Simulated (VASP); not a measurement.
The system is Fe.

```
CELL_PARAMETERS angstrom
-1.44300 1.44300 1.44300
1.44300 -1.44300 1.44300
1.44300 1.44300 -1.44300
ATOMIC_POSITIONS crystal
Fe 0.00000 0.00000 0.00000
```

| Quantity | Value |
| --- | --- |
| Program | VASP 6.6.1 |
| Task | relaxation of cell and atoms |
| Functional | PBE |
| Potentials or basis | VASP PAW PBE potentials, recommended |
| Cutoff | 250 eV |
| k mesh | 20 × 20 × 20 |
| Occupations | gaussian, width 0.1 eV |
| Spin | collinear spin, ferromagnetic start |
| Starting moments | [2.5] μB |

At the start: pressure -20.2 GPa; volume 12.02 Å³/atom.

Problem. How do energy, volume and symmetry change on relaxing?

Solution. After 7 steps the energy has fallen by 63.7 meV/atom and the volume is 11.03 Å³/atom (-8.2 %); space group Im-3m (No. 229).

The path:
```csv
step,energy change (eV),largest force (eV/Å),pressure (GPa),volume (Å³)
1,0.0000,0.0000,-20.19,12.02
2,0.1370,0.0000,48.79,9.57
3,-0.0635,0.0000,-1.02,11.08
4,-0.0637,0.0000,-0.17,11.04
5,-0.0637,0.0000,0.26,11.02
6,-0.0637,0.0000,-0.32,11.05
7,-0.0637,0.0000,0.02,11.03
```

Final structure:
```
Fe
1.0
    -1.40250    1.40250    1.40250
     1.40250   -1.40250    1.40250
     1.40250    1.40250   -1.40250
Fe
1
Direct
  0.00000 0.00000 0.00000
```

Run time: the PBE cell relaxation behind this took 1.7 min of wall time on one MPI rank of AMD EPYC 7R13 (Zen 3). The command was `mpirun -np 1 vasp_std > vasp.out`. The host was shared with other jobs.

Checking the settings:

A setting needs another look in the VASP run above. ENCUT = 250 eV lies below the default cutoff (ENMAX) of the Fe potential. An incomplete basis shows most in the stress, where it acts as a false pressure (Pulay stress), and so also in a relaxed cell. The usual choice for stresses is about 1.3 times the largest ENMAX.

The run was repeated with this line in the INCAR, and nothing else changed:

```
ENCUT = 360
```

|  | first run | second run |
| --- | --- | --- |
| relaxed volume per atom (Å³) | 11.03 | 11.32 |
| relaxed length of the first cell vector (Å) | 2.429 | 2.450 |
| size of the cell's net moment (μB) | 2.13 | 2.19 |

With the change the relaxed volume per atom grows by 0.29 Å³ (2.6 %) and the net moment rises by 0.06 μB. As far as this setting goes, the second run's values are the better ones. The other settings and the input cell are as before, and weren't tested.

Both runs used VASP 6.6.1, the later one in a build with local bug fixes that don't change this comparison. The second took 111 s on one core of an Intel Xeon Platinum 8375C, on a shared host.
